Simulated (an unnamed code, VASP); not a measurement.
# GeS2 in two plane-wave programs

Wanted: the spread between two codes on one cell, functional and k mesh. The cell is taken from a series of runs on this material, whose earlier steps may have relaxed, scaled, displaced or heated it; both programs get it as it stands.

Main program and level: unnamed code; plane waves, with VASP 6.6.1 beside it; PBE.

## (1) The starting structure

The cell holds 3 atoms: 1 Ge and 2 S. Cell: a = 3.283 Å, b = 3.359 Å, c = 30.000 Å, α = 90.0°, β = 90.0°, γ = 119.3°. Vacuum lies along c.

## (2) VASP: zone-centre phonons, PBE, pair 1

Second derivatives magnify differences that forces hide, and they need a tight electronic threshold.

Lines of VASP's logs that name or quote its potential files are left out.

Input file INCAR:

```
SYSTEM = GeS2
PREC = Accurate
ENCUT = 500
EDIFF = 1E-08
NELM = 120
ISMEAR = 1
SIGMA = 0.2
LREAL = .FALSE.
ALGO = Normal
GGA = PE
NBANDS = 19
LORBIT = 11
LWAVE = .FALSE.
LCHARG = .FALSE.
ISIF = 2
LDIPOL = .TRUE.
IDIPOL = 3
DIPOL = 0.5 0.5 0.333
LVHAR = .TRUE.
IBRION = 8
LASPH = .TRUE.
GGA_COMPAT = .FALSE.
NELMDL = -8
KPAR = 2
```

Input file POSCAR:

```
GeS2
1.0
    3.2825398364      0.0000000000      0.0000000000
   -1.6412699182      2.9306833890      0.0000000000
    0.0000000000      0.0000000000     30.0000000000
Ge S
1 2
Direct
    0.3337701057      0.6675402114      0.3333333333
    0.6664482804      0.3328965609      0.3846466833
    0.6664482804      0.3328965609      0.2820199834
```

Input file KPOINTS:

```
Automatic mesh
0
Gamma
15 15 1
0 0 0
```

Potentials, in the order of the species: Ge_d and S (PBE family, release 64).

Command:

```console
$ mpirun -np 2 vasp_std
```

Numbers of over 12 decimals in the logs are rounded to 6 here.

Output:

```text
[banner, memory and clock lines left out]
running    2 mpi-ranks, on    1 nodes
 distrk:  each k-point on    1 cores,    2 groups
 distr:  one band on    1 cores,    1 groups

 POSCAR found type information on POSCAR GeS
 POSCAR found :  2 types and       3 ions
 LDA part: xc-table for (Slater+PW92), standard interpolation
 POSCAR, INCAR and KPOINTS ok, starting setup
 FFT: planning ... GRIDC
 FFT: planning ... GRID_SOFT
 FFT: planning ... GRID
 WAVECAR not read
 entering main loop
       N       E                     dE             d eps       ncg     rms          rms(c)
DAV:   1     0.196246415648E+03    0.19625E+03   -0.11054E+04  2632   0.125E+03
DAV:   2     0.148075174742E+02   -0.18144E+03   -0.17535E+03  3281   0.251E+02
DAV:   3    -0.117706818605E+02   -0.26578E+02   -0.26374E+02  3327   0.114E+02
DAV:   4    -0.126143933989E+02   -0.84371E+00   -0.84205E+00  3499   0.258E+01
DAV:   5    -0.126472907489E+02   -0.32897E-01   -0.32893E-01  3800   0.452E+00
DAV:   6    -0.126477647769E+02   -0.47403E-03   -0.47402E-03  3830   0.469E-01
DAV:   7    -0.126477846839E+02   -0.19907E-04   -0.19907E-04  3886   0.811E-02
DAV:   8    -0.126477858679E+02   -0.11840E-05   -0.11840E-05  3838   0.182E-02    0.919E+00
DAV:   9    -0.122570979166E+02    0.39069E+00   -0.93477E-01  3666   0.107E+01    0.643E+00
DAV:  10    -0.122348870291E+02    0.22211E-01   -0.36302E-01  2766   0.323E+00    0.839E-01
DAV:  11    -0.122271381365E+02    0.77489E-02   -0.45465E-02  2649   0.149E+00    0.579E-01
DAV:  12    -0.122269580374E+02    0.18010E-03   -0.35452E-03  3147   0.359E-01    0.233E-01
DAV:  13    -0.122269837200E+02   -0.25683E-04   -0.55432E-04  3726   0.184E-01    0.996E-02
DAV:  14    -0.122270263266E+02   -0.42607E-04   -0.14668E-04  2862   0.838E-02    0.197E-02
[...]
DAV:  22    -0.122271678903E+02   -0.15298E-05   -0.90283E-09  2630   0.394E-04    0.111E-04
DAV:  23    -0.122271690225E+02   -0.11321E-05   -0.22775E-08  2567   0.440E-04    0.174E-04
DAV:  24    -0.122271694091E+02   -0.38667E-06   -0.18563E-09  2801   0.282E-04    0.139E-04
DAV:  25    -0.122271695767E+02   -0.16752E-06   -0.77218E-10  2384   0.155E-04    0.969E-05
DAV:  26    -0.122271697442E+02   -0.16758E-06   -0.12790E-09  2581   0.125E-04    0.168E-05
DAV:  27    -0.122271697855E+02   -0.41270E-07   -0.52146E-11  2506   0.752E-05    0.253E-05
DAV:  28    -0.122271698048E+02   -0.19261E-07    0.20441E-11  2400   0.670E-05    0.539E-06
DAV:  29    -0.122271698069E+02   -0.21050E-08    0.15558E-10  2222   0.355E-05
   1 F= -.12227170E+02 E0= -.12226576E+02  d E =-.178161E-02
 Linear response reoptimize wavefunctions to high precision
DAV:   1    -0.122271698084E+02   -0.14834E-08    0.15689E-10  2210   0.251E-05
DAV:   2    -0.122271698083E+02    0.18190E-10    0.16390E-10  1690   0.170E-05
 Linear response DOF=           6
 Linear response progress:
  Degree of freedom:   1/  6
       N       E                     dE             d eps       ncg     rms          rms(c)
RMM:   1    -0.181127221998E+00   -0.18113E+00    0.72731E+00  4863   0.574E+01
RMM:   2    -0.186833392559E+00   -0.57062E-02   -0.96896E-03  7914   0.748E-01    0.842E-02
RMM:   3    -0.186764167495E+00    0.69225E-04   -0.55604E-04  8457   0.214E-01    0.529E-02
RMM:   4    -0.186448371954E+00    0.31580E-03   -0.81442E-05  8767   0.886E-02    0.388E-03
RMM:   5    -0.186459826326E+00   -0.11454E-04   -0.93694E-06  9191   0.308E-02    0.201E-03
RMM:   6    -0.186458539589E+00    0.12867E-05   -0.20445E-06  9427   0.129E-02    0.721E-04
RMM:   7    -0.186460946012E+00   -0.24064E-05   -0.65439E-07  9589   0.462E-03    0.265E-04
RMM:   8    -0.186461532040E+00   -0.58603E-06   -0.20818E-07  9686   0.182E-03    0.653E-05
RMM:   9    -0.186461414413E+00    0.11763E-06   -0.12627E-07  9586   0.784E-04    0.358E-05
RMM:  10    -0.186461534629E+00   -0.12022E-06   -0.80755E-08 10014   0.356E-04    0.126E-05
RMM:  11    -0.186461624492E+00   -0.89863E-07   -0.55250E-08 10018   0.179E-04    0.484E-06
RMM:  12    -0.186461702142E+00   -0.77650E-07   -0.35190E-08  9948   0.958E-05    0.113E-06
RMM:  13    -0.186461721099E+00   -0.18957E-07   -0.18994E-08  9866   0.547E-05    0.729E-07
RMM:  14    -0.186461723615E+00   -0.25156E-08   -0.16198E-08  8040   0.328E-05    0.425E-07
 first order change of Fermi-energy   0.34437E-04
 force on displaced ion       1 direction 1 :  -4.422   0.001   0.000
 Linear response progress:
  Degree of freedom:   2/  6
       N       E                     dE             d eps       ncg     rms          rms(c)
RMM:   1    -0.181574722375E+00   -0.18157E+00    0.71910E+00  2755   0.573E+01
RMM:   2    -0.187325122388E+00   -0.57504E-02   -0.98125E-03  4474   0.752E-01    0.847E-02
RMM:   3    -0.187262301797E+00    0.62821E-04   -0.58435E-04  4766   0.216E-01    0.532E-02
RMM:   4    -0.186951655651E+00    0.31065E-03   -0.81713E-05  5007   0.892E-02    0.380E-03
RMM:   5    -0.186958286663E+00   -0.66310E-05   -0.10075E-05  5257   0.317E-02    0.208E-03
RMM:   6    -0.186958279473E+00    0.71899E-08   -0.17753E-06  5411   0.133E-02    0.713E-04
RMM:   7    -0.186960470980E+00   -0.21915E-05   -0.21912E-07  5278   0.476E-03    0.317E-04
RMM:   8    -0.186962073439E+00   -0.16025E-05    0.93200E-10  5398   0.206E-03    0.672E-05
RMM:   9    -0.186961944682E+00    0.12876E-06   -0.74186E-08  5484   0.842E-04    0.397E-05
[...]
RMM:  11    -0.205758316303E+00   -0.29134E-04   -0.78508E-06  5270   0.692E-03    0.146E-03
RMM:  12    -0.205767136050E+00   -0.88197E-05   -0.27794E-06  5370   0.333E-03    0.197E-03
RMM:  13    -0.205772216116E+00   -0.50801E-05   -0.22042E-06  5225   0.229E-03    0.348E-04
RMM:  14    -0.205770847022E+00    0.13691E-05   -0.78936E-07  5360   0.114E-03    0.643E-04
[...]
RMM:  20    -0.205764419428E+00    0.87185E-07   -0.47901E-08  5307   0.550E-05    0.123E-05
RMM:  21    -0.205764390537E+00    0.28890E-07   -0.18677E-08  5296   0.346E-05    0.939E-06
RMM:  22    -0.205764401348E+00   -0.10811E-07   -0.19311E-08  5334   0.197E-05    0.758E-06
RMM:  23    -0.205764416636E+00   -0.15288E-07   -0.56401E-09  5159   0.140E-05    0.770E-07
RMM:  24    -0.205764435085E+00   -0.18449E-07   -0.10156E-08  5176   0.742E-06    0.302E-06
RMM:  25    -0.205764455814E+00   -0.20729E-07   -0.32211E-09  4971   0.536E-06    0.181E-06
RMM:  26    -0.205764466496E+00   -0.10682E-07   -0.30945E-09  4835   0.405E-06    0.223E-07
RMM:  27    -0.205764472000E+00   -0.55039E-08   -0.93608E-10  3869   0.252E-06    0.149E-07
 first order change of Fermi-energy   0.15985E+00
 force on displaced ion       1 direction 3 :  -0.000   0.003  -1.520
 Linear response progress:
  Degree of freedom:   4/  6
       N       E                     dE             d eps       ncg     rms          rms(c)
RMM:   1    -0.989424695546E-01   -0.98942E-01   -0.38183E-02  9790   0.172E+00
RMM:   2    -0.951616279640E-01    0.37808E-02   -0.81070E-03  7628   0.526E-01    0.137E-01
RMM:   3    -0.956997745474E-01   -0.53815E-03   -0.46468E-04  8488   0.141E-01    0.630E-02
RMM:   4    -0.961645029343E-01   -0.46473E-03   -0.71623E-05  8850   0.518E-02    0.146E-02
RMM:   5    -0.962607866938E-01   -0.96284E-04   -0.45942E-06  9328   0.148E-02    0.599E-03
RMM:   6    -0.962499652707E-01    0.10821E-04   -0.76935E-07  8842   0.487E-03    0.215E-03
RMM:   7    -0.962630860023E-01   -0.13121E-04   -0.17864E-07  9313   0.178E-03    0.449E-04
RMM:   8    -0.962639064848E-01   -0.82048E-06   -0.15696E-07  8971   0.491E-04    0.128E-04
RMM:   9    -0.962626017700E-01    0.13047E-05   -0.10280E-07  9278   0.174E-04    0.737E-05
RMM:  10    -0.962623547279E-01    0.24704E-06   -0.54346E-08  8752   0.113E-04    0.304E-05
RMM:  11    -0.962625446824E-01   -0.18995E-06   -0.11417E-07  9506   0.332E-05    0.123E-05
RMM:  12    -0.962626291685E-01   -0.84486E-07    0.38567E-08  8935   0.156E-05    0.422E-06
RMM:  13    -0.962626176705E-01    0.11498E-07    0.33174E-08  8478   0.518E-06    0.101E-06
RMM:  14    -0.962626178783E-01   -0.20783E-09   -0.18031E-08  6869   0.250E-06    0.245E-07
 first order change of Fermi-energy  -0.68033E-04
 force on displaced ion       2 direction 1 :   0.733  -0.002   0.001
 Linear response progress:
  Degree of freedom:   5/  6
       N       E                     dE             d eps       ncg     rms          rms(c)
RMM:   1    -0.998442049466E-01   -0.99844E-01   -0.35275E-02  5510   0.173E+00
RMM:   2    -0.962289793251E-01    0.36152E-02   -0.83180E-03  4334   0.525E-01    0.140E-01
RMM:   3    -0.967606748750E-01   -0.53170E-03   -0.47341E-04  4814   0.141E-01    0.647E-02
RMM:   4    -0.972262691223E-01   -0.46559E-03   -0.83738E-05  5047   0.529E-02    0.167E-02
RMM:   5    -0.972843449575E-01   -0.58076E-04   -0.58591E-06  5097   0.158E-02    0.954E-03
RMM:   6    -0.973185128735E-01   -0.34168E-04   -0.28942E-06  4943   0.827E-03    0.328E-03
RMM:   7    -0.973156996568E-01    0.28132E-05   -0.72294E-08  5294   0.238E-03    0.144E-03
RMM:   8    -0.973259004365E-01   -0.10201E-04   -0.22921E-08  4950   0.112E-03    0.120E-04
RMM:   9    -0.973257145030E-01    0.18593E-06    0.68130E-09  5313   0.232E-04    0.779E-05
RMM:  10    -0.973253540887E-01    0.36041E-06    0.53874E-09  4965   0.127E-04    0.330E-05
RMM:  11    -0.973256401837E-01   -0.28610E-06   -0.10920E-07  5284   0.444E-05    0.161E-05
RMM:  12    -0.973256820039E-01   -0.41820E-07    0.11697E-07  5144   0.393E-05    0.692E-06
RMM:  13    -0.973256798653E-01    0.21386E-08    0.10974E-07  5354   0.128E-05    0.553E-06
RMM:  14    -0.973256909702E-01   -0.11105E-07   -0.20909E-09  5135   0.285E-05    0.322E-06
RMM:  15    -0.973256930086E-01   -0.20384E-08   -0.90903E-09  5150   0.225E-05    0.174E-06
 first order change of Fermi-energy  -0.14944E-01
 force on displaced ion       2 direction 2 :   0.000   1.069   0.027
 Linear response progress:
  Degree of freedom:   6/  6
       N       E                     dE             d eps       ncg     rms          rms(c)
RMM:   1    -0.175981986640E+00   -0.17598E+00   -0.87825E-02  5482   0.230E+00
RMM:   2    -0.144399115750E+00    0.31583E-01   -0.19676E-02  4993   0.743E-01    0.331E-01
RMM:   3    -0.142905559635E+00    0.14936E-02   -0.10731E-02  4988   0.364E-01    0.250E-01
RMM:   4    -0.140291661416E+00    0.26139E-02   -0.14697E-03  4752   0.175E-01    0.730E-02
RMM:   5    -0.140448120547E+00   -0.15646E-03   -0.12189E-04  5137   0.527E-02    0.341E-02
RMM:   6    -0.140643902657E+00   -0.19578E-03   -0.18380E-05  5180   0.196E-02    0.121E-02
RMM:   7    -0.140755971566E+00   -0.11207E-03   -0.45506E-06  4995   0.881E-03    0.420E-03
RMM:   8    -0.140838114370E+00   -0.82143E-04   -0.19628E-06  4987   0.471E-03    0.193E-03
RMM:   9    -0.140877890461E+00   -0.39776E-04   -0.10228E-06  5020   0.269E-03    0.110E-03
RMM:  10    -0.140922940815E+00   -0.45050E-04   -0.21202E-06  5138   0.302E-03    0.693E-04
RMM:  11    -0.140928430652E+00   -0.54898E-05   -0.27549E-07  4985   0.853E-04    0.380E-04
RMM:  12    -0.140933910298E+00   -0.54796E-05   -0.30191E-07  5268   0.104E-03    0.177E-04
RMM:  13    -0.140934133916E+00   -0.22362E-06   -0.89624E-07  5348   0.592E-04    0.101E-04
RMM:  14    -0.140933447309E+00    0.68661E-06   -0.42730E-07  5285   0.479E-04    0.658E-05
RMM:  15    -0.140931974066E+00    0.14732E-05   -0.36286E-07  5234   0.168E-04    0.279E-05
RMM:  16    -0.140930384198E+00    0.15899E-05    0.18090E-07  5166   0.150E-04    0.268E-05
RMM:  17    -0.140929839304E+00    0.54489E-06   -0.83890E-08  5192   0.611E-05    0.105E-05
RMM:  18    -0.140929483583E+00    0.35572E-06   -0.38457E-08  5112   0.619E-05    0.569E-06
RMM:  19    -0.140929475456E+00    0.81275E-08    0.36348E-09  5041   0.233E-05    0.226E-06
 first order change of Fermi-energy   0.86038E-01
 force on displaced ion       2 direction 3 :  -0.000  -0.001 -13.442
 Linear response finished
```

Parts of OUTCAR (step 2):

```text
ion  position               nearest neighbor table
   1  0.334  0.668  0.333-   3 2.45   3 2.45   2 2.45   2 2.45   3 2.48   2 2.48
   2  0.666  0.333  0.385-   1 2.45   1 2.45   1 2.48
   3  0.666  0.333  0.282-   1 2.45   1 2.45   1 2.48

  LATTYP: Found a base centered orthorhombic cell.
 ALAT       =     3.2825398364
 B/A-ratio  =     1.7856193893
 C/A-ratio  =     9.1392645620

 Subroutine GETGRP returns: Found  4 space group operations
 (whereof  2 operations were pure point group operations)

The static configuration has the point symmetry C_1h.
 The point group associated with its full space group is C_2v.

 Found     64 irreducible k-points:

   k-points           NKPTS =     64   k-points in BZ     NKDIM =     64   number of bands    NBANDS=     19

   dimension x,y,z NGX =    24 NGY =   24 NGZ =  224
   dimension x,y,z NGXF=    48 NGYF=   48 NGZF=  448

   ENCUT  =  500.0 eV  36.75 Ry    6.06 a.u.   5.98  6.12 54.70*2*pi/ulx,y,z

   NELECT =      26.0000    total number of electrons

 k-points in reciprocal lattice and weights: Automatic mesh
   0.00000000  0.00000000  0.00000000       0.004
   0.06666667  0.00000000  0.00000000       0.018
   0.13333333 -0.00000000  0.00000000       0.018
   0.20000000  0.00000000  0.00000000       0.018
   0.26666667 -0.00000000  0.00000000       0.018
   0.33333333 -0.00000000  0.00000000       0.018
   0.40000000 -0.00000000  0.00000000       0.018
   0.46666667  0.00000000  0.00000000       0.018
   0.00000000  0.06666667  0.00000000       0.009
[...]
0.00000000  0.46666667  0.00000000       0.009
   0.06666667  0.46666667  0.00000000       0.009

 dipolmoment           0.000000      0.000000      0.000001 electrons x Angstroem

 average (electrostatic) potential at core
       1 -83.4997       2 -95.0036       3 -95.0036

  Total        1.7751904      0.5037234     -0.0794964      0.0000000      0.0000000      0.0000000
  in kB        9.8549711      2.7964207     -0.4413241      0.0000000      0.0000000      0.0000000
  external PRESSURE =       4.0700226 kB  Pullay stress =       0.0000000 kB

  energy-cutoff  :      500.00
  volume of cell :      288.60
      direct lattice vectors                 reciprocal lattice vectors
     3.282539836  0.000000000  0.000000000     0.304642152  0.170608672  0.000000000
    -1.641269918  2.930683389  0.000000000     0.000000000  0.341217343  0.000000000
     0.000000000  0.000000000 30.000000000     0.000000000  0.000000000  0.033333333

 POSITION                                       TOTAL-FORCE (eV/Angst)
 -----------------------------------------------------------------------------------
     -0.00000      1.95635     10.00000        -0.000000     -0.002395      0.000000
      1.64127      0.97561     11.53940         0.000000      0.001197     -0.015327
      1.64127      0.97561      8.46060         0.000000      0.001197      0.015327
 -----------------------------------------------------------------------------------
    total drift:                               -0.000000     -0.000321      0.000137

 Eigenvectors and eigenvalues of the dynamical matrix
 ----------------------------------------------------

   1 f  =   10.618567 THz    66.718422 2PiTHz  354.197257 cm-1    43.914843 meV
             X         Y         Z           dx          dy          dz
     -0.000000  1.956349 10.000000    -0.000000   -0.000000   -0.395387
      1.641270  0.975614 11.539400     0.000000    0.003785    0.649477
      1.641270  0.975614  8.460600     0.000000   -0.003785    0.649477

   2 f  =   10.588313 THz    66.528331 2PiTHz  353.188095 cm-1    43.789723 meV
             X         Y         Z           dx          dy          dz
     -0.000000  1.956349 10.000000    -0.000000    0.009722   -0.000000
      1.641270  0.975614 11.539400     0.000000   -0.007481    0.707034
      1.641270  0.975614  8.460600     0.000000   -0.007481   -0.707034

   3 f  =    5.658092 THz    35.550838 2PiTHz  188.733621 cm-1    23.399976 meV
             X         Y         Z           dx          dy          dz
     -0.000000  1.956349 10.000000     0.681888    0.000000   -0.000000
      1.641270  0.975614 11.539400    -0.517218   -0.000000    0.000000
      1.641270  0.975614  8.460600    -0.517218   -0.000000    0.000000

   4 f  =    5.332489 THz    33.505016 2PiTHz  177.872682 cm-1    22.053392 meV
             X         Y         Z           dx          dy          dz
     -0.000000  1.956349 10.000000    -0.000000    0.688900    0.000000
      1.641270  0.975614 11.539400     0.000000   -0.512450   -0.010159
      1.641270  0.975614  8.460600     0.000000   -0.512450    0.010159

   5 f/i=    0.022846 THz     0.143547 2PiTHz    0.762067 cm-1     0.094484 meV
             X         Y         Z           dx          dy          dz
     -0.000000  1.956349 10.000000     0.731457    0.000000    0.000000
      1.641270  0.975614 11.539400     0.482168    0.000000    0.000000
      1.641270  0.975614  8.460600     0.482168    0.000000   -0.000000

   6 f/i=    0.030390 THz     0.190946 2PiTHz    1.013703 cm-1     0.125683 meV
             X         Y         Z           dx          dy          dz
     -0.000000  1.956349 10.000000    -0.000000    0.724791   -0.000000
      1.641270  0.975614 11.539400    -0.000000    0.487175    0.000172
      1.641270  0.975614  8.460600    -0.000000    0.487175   -0.000172

   7 f/i=    3.850565 THz    24.193814 2PiTHz  128.441026 cm-1    15.924651 meV
             X         Y         Z           dx          dy          dz
     -0.000000  1.956349 10.000000     0.000000   -0.000000   -0.918502
      1.641270  0.975614 11.539400     0.000000    0.002179   -0.279594
      1.641270  0.975614  8.460600    -0.000000   -0.002179   -0.279594

   8 f/i=    5.319222 THz    33.421659 2PiTHz  177.430156 cm-1    21.998526 meV
             X         Y         Z           dx          dy          dz
     -0.000000  1.956349 10.000000     0.000000   -0.000000    0.000000
      1.641270  0.975614 11.539400     0.707107   -0.000000    0.000000
      1.641270  0.975614  8.460600    -0.707107   -0.000000    0.000000

   9 f/i=    5.590173 THz    35.124095 2PiTHz  186.468111 cm-1    23.119089 meV
             X         Y         Z           dx          dy          dz
     -0.000000  1.956349 10.000000    -0.000000   -0.000000   -0.004947
      1.641270  0.975614 11.539400    -0.000000   -0.707093    0.002615
      1.641270  0.975614  8.460600     0.000000    0.707093    0.002615

 ELASTIC MODULI CONTR FROM IONIC RELAXATION (kBar)
 Direction    XX          YY          ZZ          XY          YZ          ZX
 --------------------------------------------------------------------------------
 XX         -21.1819    -14.8540    -94.0250     -0.0000      0.0000     -0.0000
 YY         -14.8540    -10.5697    -68.2251     -0.0000      0.0000     -0.0000
 ZZ         -94.0250    -68.2251   -451.5898     -0.0000     -0.0000     -0.0000
 XY          -0.0000     -0.0000     -0.0000     -0.0232      0.0000      0.0000
 YZ           0.0000      0.0000     -0.0000      0.0000     -0.0071     -0.0000
 ZX          -0.0000     -0.0000     -0.0000      0.0000     -0.0000      0.0000
 --------------------------------------------------------------------------------

 vacuum level on the upper side and lower side of the slab         2.222         2.222
```

Energies printed during the response cycles are not total energies of the cell.

## A fault in the set-up: the dipole correction in a response run

The input of VASP's phonon run in step 2 combines linear response (IBRION = 8) with the dipole correction (LDIPOL). VASP doesn't warn of that, but in this version the combination can spoil the modes that move atoms along the normal. The modes show it: a free slab can be moved in any direction at no cost, so three of them must be zero, yet only two lie within 10 cm⁻¹ of zero.

The rerun leaves the dipole correction out. Changes to INCAR:

```diff
-LDIPOL = .TRUE.
-IDIPOL = 3
-DIPOL = 0.5 0.5 0.333
-LVHAR = .TRUE.
-KPAR = 2
+KPAR = 8
```

KPAR shares the k points among the ranks. Before and after:

| run | LDIPOL |
| --- | --- |
| first run | on |
| rerun | off |
| finite displacements | on |

The modes in cm⁻¹, with imaginary ones negative and each column sorted, so that a row need not be the same vibration throughout:

| no. | first run | rerun | finite displacements |
| --- | --- | --- | --- |
| 1 | -186.5 | -186.5 | -186.7 |
| 2 | -177.4 | -177.4 | -177.2 |
| 3 | -128.4 | -1.0 | -0.6 |
| 4 | -1.0 | -0.8 | -0.5 |
| 5 | -0.8 | -0.4 | -0.1 |
| 6 | 177.9 | 177.9 | 177.3 |
| 7 | 188.7 | 188.7 | 189.1 |
| 8 | 353.2 | 331.6 | 331.8 |
| 9 | 354.2 | 353.0 | 353.0 |

Finite displacements (IBRION = 6) are an independent check, and do work with the dipole correction. Row by row, the rerun and that check differ by at most 0.6 cm⁻¹. The first run was on 2 MPI ranks of Intel Xeon Platinum 8488C (Sapphire Rapids), shared host. The new runs used another build of VASP 6.6.1, on 8 MPI ranks of AMD EPYC (Zen 3) in a virtual machine, shared host.

Row by row, the first run and the rerun differ most at no. 3 (-128.4 against -1.0 cm⁻¹) and no. 8 (353.2 against 331.6 cm⁻¹). The new values replace the first ones. The other numbers above are still those of the first settings.

[end of part 1 of 2]

[Lines on the potential files, build, host, timing and source positions are cut from VASP's logs without a mark.]

[Logs are printed without paths, hosts, clocks, repeated set-up lines and the standing remarks that a program may print on its own settings, such as how far it seeks lower states.]

[Hosts, paths, dates, database ids (printed as entryN), source tags and the programs' standing remarks are cut or masked in the printed files.]

[VASP runs that did not converge can be left out without a line of their own.]
